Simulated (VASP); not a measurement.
# Ir (P6_3/mmc) in VASP: notebook

Ir is run at these levels: r2SCAN; tasks: single point, relaxation of cell and atoms.

Program: VASP 6.6.1. These are calculated values, not measurements. Logs are shortened: lines on timing, memory, paths and dates and some standing lists are left out, and cuts for length are marked.

## Step 1: The cell of the first run

Symmetry: P6_3/mmc, No. 194, hexagonal system. Conventional cell: a = 2.729 Å, b = 2.729 Å, c = 4.422 Å, α = 90.00°, β = 90.00°, γ = 120.00°. Ir (site symmetry -6m2) has 12 Ir at 2.72 to 2.73 Å within 3.6 Å.

This isn't the form of Ir at room conditions, which is fcc.

## Step 2: Single point, r2SCAN

Input file POSCAR:

```
Ir
1.0
    2.7292116595      0.0000000000      0.0000000000
   -1.3646058297      2.3635666294      0.0000000000
    0.0000000000      0.0000000000      4.4220172210
Ir
2
Direct
    0.6666666667      0.3333333333      0.7500000000
    0.3333333333      0.6666666667      0.2500000000
```

Input file INCAR.step1:

```
PREC = Accurate
ENCUT = 620
ISMEAR = 0
SIGMA = 0.1
LREAL = F
LASPH = T
NELM = 120
NBANDS = 24
GGA = PE
ALGO = Normal
EDIFF = 1E-5
LWAVE = T
LCHARG = F
GGA_COMPAT = F
```

Input file INCAR.step2:

```
PREC = Accurate
ENCUT = 620
EDIFF = 1E-6
ISMEAR = 0
SIGMA = 0.1
LREAL = F
LASPH = T
NELM = 120
ALGO = Normal
ISIF = 2
LWAVE = F
LCHARG = F
METAGGA = R2SCAN
LMIXTAU = T
NBANDS = 24
ISTART = 1
GGA_COMPAT = F
```

Input file KPOINTS:

```
regular mesh
0
Gamma
  18 18 10
```

Potentials or basis: VASP PAW PBE potentials, release 64 (Ir_sv_GW).

Started as:

```bash
$ cat potpaw_PBE.64/Ir_sv_GW/POTCAR > POTCAR
$ cp INCAR.step1 INCAR
$ mpirun -np 1 vasp_std > vasp.out
$ cp INCAR.step2 INCAR
$ mpirun -np 1 vasp_std > vasp.out
```

OUTCAR:

```text
PREC = Accurate
   ENCUT = 620
   EDIFF = 1E-6
   ISMEAR = 0
   LREAL = F
   LASPH = T
   NELM = 120
   ISIF = 2
   METAGGA = R2SCAN
   ISTART = 1

 ion  position               nearest neighbor table
   1  0.667  0.333  0.750-   2 2.72   2 2.72   2 2.72   2 2.72   2 2.72   2 2.72
   2  0.333  0.667  0.250-   1 2.72   1 2.72   1 2.72   1 2.72   1 2.72   1 2.72

  LATTYP: Found a hexagonal cell.
 ALAT       =     2.7292116595
 C/A-ratio  =     1.6202544078

  Lattice vectors:

 A1 = (   2.7292116595,   0.0000000000,   0.0000000000)
 A2 = (  -1.3646058297,   2.3635666294,   0.0000000000)
 A3 = (   0.0000000000,   0.0000000000,   4.4220172210)

Analysis of symmetry for initial positions (statically):
=====================================================================
 Subroutine PRICEL returns:
 Original cell was already a primitive cell.

 Routine SETGRP: Setting up the symmetry group for a
 hexagonal supercell.

 Subroutine GETGRP returns: Found 24 space group operations
 (whereof 12 operations were pure point group operations)
 out of a pool of 24 trial point group operations.

The static configuration has the point symmetry D_3d.
 The point group associated with its full space group is D_6h.

Analysis of symmetry for dynamics (positions and initial velocities):
=====================================================================
 Subroutine PRICEL returns:
 Original cell was already a primitive cell.

 Routine SETGRP: Setting up the symmetry group for a
 hexagonal supercell.

 Subroutine GETGRP returns: Found 24 space group operations
 (whereof 12 operations were pure point group operations)
 out of a pool of 24 trial point group operations.

The dynamic configuration has the point symmetry D_3d.
 The point group associated with its full space group is D_6h.

 Subroutine INISYM returns: Found 24 space group operations
 (whereof 12 operations are pure point group operations),
 and found     1 'primitive' translations

----------------------------------------------------------------------------------------

                                     Primitive cell

  volume of cell :      28.5250

[... 79 lines left out ...]
   PREC   = accura    normal or accurate (medium, high low for compatibility)
   ISTART =      1    job   : 0-new  1-cont  2-samecut
   ICHARG =      0    charge: 1-file 2-atom 10-const
   ISPIN  =      1    spin polarized calculation?
   LNONCOLLINEAR =      F non collinear calculations
   LSORBIT =      F    spin-orbit coupling
   LASPH  =      T    aspherical Exc in radial PAW
   ENCUT  =  620.0 eV  45.57 Ry    6.75 a.u.   5.54  5.54  8.98*2*pi/ulx,y,z
   NELM   =    120;   NELMIN=  2; NELMDL=  0     # of ELM steps
   EDIFF  = 0.1E-05   stopping-criterion for ELM
   LREAL  =      F    real-space projection
   EDIFFG = 0.1E-04   stopping-criterion for IOM
   NSW    =      0    number of steps for IOM
   IBRION =     -1    ionic relax: 0-MD 1-quasi-New 2-CG
   NFREE  =      0    steps in history (QN), initial steepest desc. (CG)
   ISIF   =      2    stress and relaxation
   ISYM   =      2    0-nonsym 1-usesym 2-fastsym
   POTIM  = 0.5000    time-step for ionic-motion
   TEBEG  =    0.0;   TEEND  =   0.0 temperature during run
   PSTRESS=    0.0 pullay stress
   NELECT =      34.0000    total number of electrons
   NUPDOWN=      -1.0000    fix difference up-down
   EMIN   =  10.00;   EMAX   =-10.00  energy-range for DOS
   EFERMI =   0.00;   METHOD = LEGACY
   ISMEAR =     0;   SIGMA  =   0.10  broadening in eV -4-tet -1-fermi 0-gaus
   EFERMI_NEDOS =   21; number of points for ismear=-14 and -15
   IALGO  =     38    algorithm
   IMIX   =      4    mixing-type and parameters
     AMIX     =   0.40;   BMIX     =  1.00
     AMIX_MAG =   1.60;   BMIX_MAG =  1.00
  volume/ion in A,a.u.               =      14.26        96.25
  Fermi-wavevector in a.u.,A,eV,Ry     =   1.735772  3.280133 40.993046  3.012904
  Thomas-Fermi vector in A             =   2.809314
   LORBIT       =      0    0 simple, 1 ext, 2 COOP (PROOUT), +10 PAW based schemes
   METAGGA = R2SCAN    functional components
   LHFCALC =     F    Hartree Fock is set to
   AEXX    =    0.0000 exact exchange contribution
   IVDW    =     0    specifies the selected vdW correction
   LEPSILON=     F    determine dielectric tensor
   LRPA    =     F    only Hartree local field effects (RPA)
 non-spin polarized calculation
 Gauss-broadening in eV      SIGMA  =   0.10
  energy-cutoff  :      620.00
  volume of cell :       28.52
 maximum number of plane-waves:      1026
 NGX is ok and might be reduce to    24

 number of electron      34.0000000 magnetization

 Free energy of the ion-electron system (eV)
  ---------------------------------------------------
  ext. energy  EPLUGINS =         0.00000000
  ---------------------------------------------------
  free energy    TOTEN  =      -105.64479089 eV

  energy without entropy =     -105.63508786  energy(sigma->0) =     -105.63993937

 E-fermi :  12.6469     XC(G=0): -15.8454

 val. band max:       12.6379115889   @ k =   0.3889  -0.0000   0.0000
 cond. band min:      12.6519634659   @ k =   0.3333   0.3333   0.1000
 fundamental gap:      0.0140518770
 Fermi energy:        12.6468872193

 k-point     1 :       0.0000    0.0000    0.0000
  band No.  band energies     occupation
      1     -82.5089      2.00000
      2     -82.4337      2.00000
      3     -39.1586      2.00000
      4     -38.4303      2.00000
      5     -38.4303      2.00000
      6     -38.3199      2.00000
[... 637 lines left out ...]
     23      23.6172      0.00000
     24      26.4492      0.00000

 [... further k-points ...]

------------------------ aborting loop because EDIFF is reached ----------------------------------------

  FORCE on cell =-STRESS in cart. coord.  units (eV):
  Direction    XX          YY          ZZ          XY          YZ          ZX
  --------------------------------------------------------------------------------------
  -------------------------------------------------------------------------------------
  Total       -0.1654983     -0.1654983     -0.1753063     -0.0000000      0.0000000      0.0000000
  in kB       -9.2956270     -9.2956270     -9.8465163     -0.0000000      0.0000000      0.0000000
  external PRESSURE =      -9.4792568 kB  Pullay stress =       0.0000000 kB

 VOLUME and BASIS-vectors are now :
 -----------------------------------------------------------------------------
  energy-cutoff  :      620.00
  volume of cell :       28.52
      direct lattice vectors                 reciprocal lattice vectors
     2.729211660  0.000000000  0.000000000     0.366406173  0.211544703  0.000000000
    -1.364605830  2.363566629  0.000000000     0.000000000  0.423089405  0.000000000
     0.000000000  0.000000000  4.422017221     0.000000000  0.000000000  0.226141137

 POSITION                                       TOTAL-FORCE (eV/Angst)
 -----------------------------------------------------------------------------------
      1.36461      0.78786      3.31651         0.000000     -0.000000      0.000000
     -0.00000      1.57571      1.10550        -0.000000      0.000000      0.000000
 -----------------------------------------------------------------------------------
    total drift:                               -0.000000      0.000000     -0.000000

  FREE ENERGIE OF THE ION-ELECTRON SYSTEM (eV)
  ---------------------------------------------------
  free  energy   TOTEN  =      -105.6447908856 eV

  energy  without entropy=     -105.6350878613  energy(sigma->0) =     -105.63993937
```

OSZICAR.step1:

```text
N       E                     dE             d eps       ncg     rms          rms(c)
DAV:   1     0.395634843228E+03    0.39563E+03   -0.27476E+04 10984   0.177E+03
DAV:   2    -0.920058260114E+01   -0.40484E+03   -0.39280E+03 12872   0.547E+02
DAV:   3    -0.207948695545E+02   -0.11594E+02   -0.11516E+02 12680   0.917E+01
DAV:   4    -0.208446921337E+02   -0.49823E-01   -0.49811E-01 12048   0.656E+00
DAV:   5    -0.208449011974E+02   -0.20906E-03   -0.20902E-03 12856   0.384E-01    0.970E+01
DAV:   6    -0.188769668164E+02    0.19679E+01   -0.34595E+00 11600   0.146E+01    0.503E+01
DAV:   7    -0.187241031851E+02    0.15286E+00   -0.11319E+00 13144   0.781E+00    0.966E+00
DAV:   8    -0.186878087811E+02    0.36294E-01   -0.14543E-01 11152   0.359E+00    0.133E+00
DAV:   9    -0.186871752767E+02    0.63350E-03   -0.24007E-03 13328   0.397E-01    0.783E-01
DAV:  10    -0.186868653951E+02    0.30988E-03   -0.46883E-04 11384   0.262E-01    0.414E-01
DAV:  11    -0.186868697637E+02   -0.43687E-05   -0.78693E-06  8200   0.299E-02
   1 F= -.18686870E+02 E0= -.18681781E+02  d E =-.101770E-01
```

Wall time 8.6 min (1 thread of Intel Xeon Platinum 8259CL at 2.50GHz (Skylake/Cascade Lake), shared host); peak memory 0.29 GiB.

Results:

| Property | Result |
| --- | --- |
| Free energy | -105.6448 eV |
| Pressure | -0.9 GPa |
| Band gap on the k mesh | zero (bands 17 and 18 overlap by 3.43 eV) |

Caveat: the PAW data sets were made with another functional, which shifts forces and pressure a little; spin-orbit coupling is left out, which moves the levels of the heavy elements.

## Step 3: Relaxation of cell and atoms, r2SCAN

Input file POSCAR:

```
Ir
1.0
    2.9685882496      0.0000000000      0.0000000000
   -1.4842941248      2.5708728376      0.0000000000
    0.0000000000      0.0000000000      8.0851793791
Ir
4
Direct
    0.0000000000      0.0000000000      0.2500000000
    0.0000000000      0.0000000000      0.7500000000
    0.3333333333      0.6666666667      0.7500000000
    0.6666666667      0.3333333333      0.2500000000
```

Input file INCAR.step1:

```
SYSTEM = Ir
PREC = Accurate ; ENCUT = 550
ISMEAR = 0 ; SIGMA = 0.1
LREAL = .FALSE. ; LASPH = .TRUE.
NELM = 120 ; GGA = PE
ALGO = Normal ; EDIFF = 1E-5
LWAVE = .TRUE. ; LCHARG = .FALSE.
GGA_COMPAT = .FALSE. ; IBRION = 2
ISIF = 3 ; EDIFFG = -0.005
NELMIN = 4 ; NSW = 100
KPAR = 8
```

Input file INCAR.step2:

```
SYSTEM = Ir
PREC = Accurate ; ENCUT = 550
EDIFF = 1E-7 ; ISMEAR = 0
SIGMA = 0.1 ; LREAL = .FALSE.
LASPH = .TRUE. ; NELM = 120
ALGO = Normal ; ISIF = 3
LWAVE = .FALSE. ; LCHARG = .FALSE.
METAGGA = R2SCAN ; LMIXTAU = .TRUE.
IBRION = 2 ; NSW = 90
EDIFFG = -0.04 ; ISTART = 1
GGA_COMPAT = .FALSE. ; NELMIN = 4
KPAR = 8
```

Input file KPOINTS:

```
regular mesh
0
G
  6 6 2
  0 0 0
```

Potentials or basis: VASP PAW PBE potentials, release 64 (Ir).

Started as:

```bash
$ cat potpaw_PBE.64/Ir/POTCAR > POTCAR
$ cp INCAR.step1 INCAR
$ mpirun -np 8 vasp_std > vasp.out
$ cp INCAR.step2 INCAR
$ mpirun -np 8 vasp_std > vasp.out
```

It took 20 min on 8 MPI ranks of Intel Xeon Platinum 8259CL at 2.50GHz (Skylake/Cascade Lake), shared host; peak memory 0.25 GiB.

Results (log left out):

- Free energy: -203.7463 eV
- Relaxed volume: 18.82 Å³/atom
- Relaxed cell: a = 4.289 Å, b = 4.289 Å, c = 4.725 Å, α = 90.00°, β = 90.00°, γ = 120.00°
- Space group after relaxing (to 0.1 Å): P6_3/mmc (No. 194)
- Pressure after relaxing: 0.0 GPa

Stress tensor (GPa, compression positive):
```
 0.13  0.00  0.00
 0.00  0.13  0.00
 0.00  0.00 -0.18
```

Final structure:
```cif
data_structure
_symmetry_space_group_name_H-M 'P 1'
_symmetry_Int_Tables_number 1
_cell_length_a 4.2889
_cell_length_b 4.2889
_cell_length_c 4.7255
_cell_angle_alpha 90.000
_cell_angle_beta 90.000
_cell_angle_gamma 120.000
_cell_volume 75.28
loop_
_atom_site_label
_atom_site_type_symbol
_atom_site_fract_x
_atom_site_fract_y
_atom_site_fract_z
_atom_site_occupancy
Ir1 Ir 0.00000 0.00000 0.25000 1
Ir2 Ir 0.00000 0.00000 0.75000 1
Ir3 Ir 0.33333 0.66667 0.75000 1
Ir4 Ir 0.66667 0.33333 0.25000 1
```

Levels at points of the mesh, in eV from the Fermi level:
| k point | band 14 | band 15 | band 16 | band 17 | band 18 | band 19 | band 20 | band 21 | band 22 |
| --- | --- | --- | --- | --- | --- | --- | --- | --- | --- |
| (0.00, 0.00, 0.00) | -2.23 | -2.23 | -1.31 | -0.01 | -0.01 | 0.48 | 0.70 | 0.70 | 0.71 |
| (0.50, 0.00, 0.00) | -0.93 | -0.81 | 0.21 | 0.48 | 0.53 | 0.58 | 1.20 | 1.56 | 1.89 |
| (0.00, 0.00, 0.50) | -1.94 | -1.94 | -1.94 | -0.86 | -0.86 | -0.47 | -0.47 | -0.47 | -0.47 |
| (0.50, 0.00, 0.50) | -1.71 | -0.24 | -0.24 | -0.21 | -0.21 | 0.14 | 0.14 | 0.44 | 0.44 |

Caveat: the k points lie up to 0.66 Å⁻¹ apart in the final cell; the volume moved by over 15 % at a fixed basis, so the end points are rough; the highest band isn't always empty, so the run may have too few bands; the PAW data sets were made with another functional, which shifts forces and pressure a little; spin-orbit coupling is left out, which moves the levels of the heavy elements.

The «fundamental gap» in VASP's log is the distance between the sampled levels on either side of the Fermi energy, which even a metal has on a finite mesh.

Checking the settings:

The output of one of the VASP runs behind these results (Ir, r2SCAN, 6×6×2 mesh) holds a warning:

```
Your highest band is occupied at some k-points! Unless you are
performing a calculation for an insulator or semiconductor, without
unoccupied bands, you have included TOO FEW BANDS!! Please increase
the parameter NBANDS in file INCAR to ensure that the highest band
is unoccupied at all k-points. It is always recommended to include
a few unoccupied bands to accelerate the convergence of
molecular-dynamics runs (even for insulators or semiconductors),
since the presence of unoccupied bands improves wavefunction
prediction and helps to suppress 'band-crossings'.
```

With 22 bands the highest one wasn't always empty. A run without an empty band can't tell whether further states should be occupied, and if they should, its results are off.

So the calculation was run again with this line in the INCAR, all else as before:

```
NBANDS = 31
```

The warning no longer appears.

|  | first run | second run |
| --- | --- | --- |
| energy per atom, σ → 0 (eV) | -50.9308 | -50.9308 |
| relaxed volume per atom (Å³) | 18.82 | 18.83 |
| relaxed length of the first cell vector (Å) | 4.289 | 4.292 |
| relaxed length of the third cell vector (Å) | 4.725 | 4.722 |

Here the values hardly move, which could only be known by checking.

Both runs used VASP 6.6.1, the later one in a build with local bug fixes. The second took 45 min on one core of an Intel Xeon 6975P-C, on a shared host.
